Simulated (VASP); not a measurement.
Write the native input for VASP 6.6.1 that does the following.

```yaml
Task: single point
Functional: r2SCAN
Potentials_or_basis: VASP PAW PBE potentials, release 64 (Ce)
Cutoff: 520 eV
k_mesh: 12 × 12 × 12
Occupations: fermi-dirac, width 1 eV
Spin: no spin polarisation
Dipole_correction: no
Further_INCAR_settings: ALGO = Normal; EDIFF = 1e-06; NBANDS = 12
```

Crystal: Ce.

```
Ce
1.0
     0.00000    2.33904    2.33904
     2.33904    0.00000    2.33904
     2.33904    2.33904    0.00000
Ce
1
Direct
  0.00000 0.00000 0.00000
```

One way to write it, as run:

POSCAR

```
Ce
1.0
    0.0000000000      2.3390384114      2.3390384114
    2.3390384114      0.0000000000      2.3390384114
    2.3390384114      2.3390384114      0.0000000000
Ce
1
Direct
    0.0000000000      0.0000000000      0.0000000000
```

INCAR.step1

```
SYSTEM = Ce
ALGO = Normal ; EDIFF = 1E-4
ENCUT = 520 ; GGA = PE
ISMEAR = -1 ; LASPH = .TRUE.
LCHARG = .FALSE. ; LREAL = .FALSE.
LWAVE = .TRUE. ; NBANDS = 12
NELM = 80 ; PREC = Accurate
SIGMA = 1.0
```

INCAR.step2

```
SYSTEM = Ce
ALGO = Normal ; EDIFF = 1E-6
ENCUT = 520 ; ISIF = 2
ISMEAR = -1 ; ISTART = 1
LASPH = .TRUE. ; LCHARG = .TRUE.
LELF = .TRUE. ; LMIXTAU = .TRUE.
LREAL = .FALSE. ; LVHAR = .TRUE.
LWAVE = .FALSE. ; METAGGA = R2SCAN
NBANDS = 12 ; NELM = 80
PREC = Accurate ; SIGMA = 1.0
```

KPOINTS

```
k-points
0
G
  12 12 12
  0 0 0
```

Potentials or basis: VASP PAW PBE potentials, release 64 (Ce).

Launch:

```console
$ cat potpaw_PBE.64/Ce/POTCAR > POTCAR
$ cp INCAR.step1 INCAR
$ mpirun -np 1 vasp_std > vasp.out
$ cp INCAR.step2 INCAR
$ mpirun -np 1 vasp_std > vasp.out
```

It gave:

```json
{
 "Pressure": "16.3 GPa",
 "Band gap on the k mesh": "zero (bands 6 and 7 overlap by 1.04 eV)"
}
```

Caveat: the highest band isn't always empty, so the run may have too few bands; the cell stands under pressure; so wide a smearing shifts energies and pressures; the PAW data sets were made with another functional, which shifts forces and pressure a little; spin-orbit coupling is left out, which moves the levels of the heavy elements; semilocal functionals describe open f shells poorly, which spoils levels, moments and volumes.

Wall time 2.2 min on 1 thread of Intel(R) Xeon(R) Platinum 8488C (Sapphire Rapids) (shared host), peak memory 0.19 GiB.

Follow-up:

The output of the VASP run above holds a warning:

```
Your highest band is occupied at some k-points! Unless you are
performing a calculation for an insulator or semiconductor, without
unoccupied bands, you have included TOO FEW BANDS!! Please increase
the parameter NBANDS in file INCAR to ensure that the highest band
is unoccupied at all k-points. It is always recommended to include
a few unoccupied bands to accelerate the convergence of
molecular-dynamics runs (even for insulators or semiconductors),
since the presence of unoccupied bands improves wavefunction
prediction and helps to suppress 'band-crossings'.
```

With 12 bands the highest one wasn't always empty. A run without an empty band can't tell whether further states should be occupied, and if they should, its results are off.

The run was repeated with this line in the INCAR, all else as before:

```
NBANDS = 18
```

The warning no longer appears.

|  | first run | second run |
| --- | --- | --- |
| energy per atom, σ → 0 (eV) | -31.5036 | -31.4381 |
| pressure (GPa) | 16.34 | 18.81 |

With the change the energy per atom rises by 0.0655 eV and the pressure rises by 2.47 GPa. As far as this setting goes, the second run's values are the better ones. The other settings and the input cell are as before, and weren't tested.

Both runs used VASP 6.6.1, the later one in a build with local bug fixes that don't change this comparison. The second took 120 s on one core of an Intel Xeon Platinum 8259CL, on a shared host.
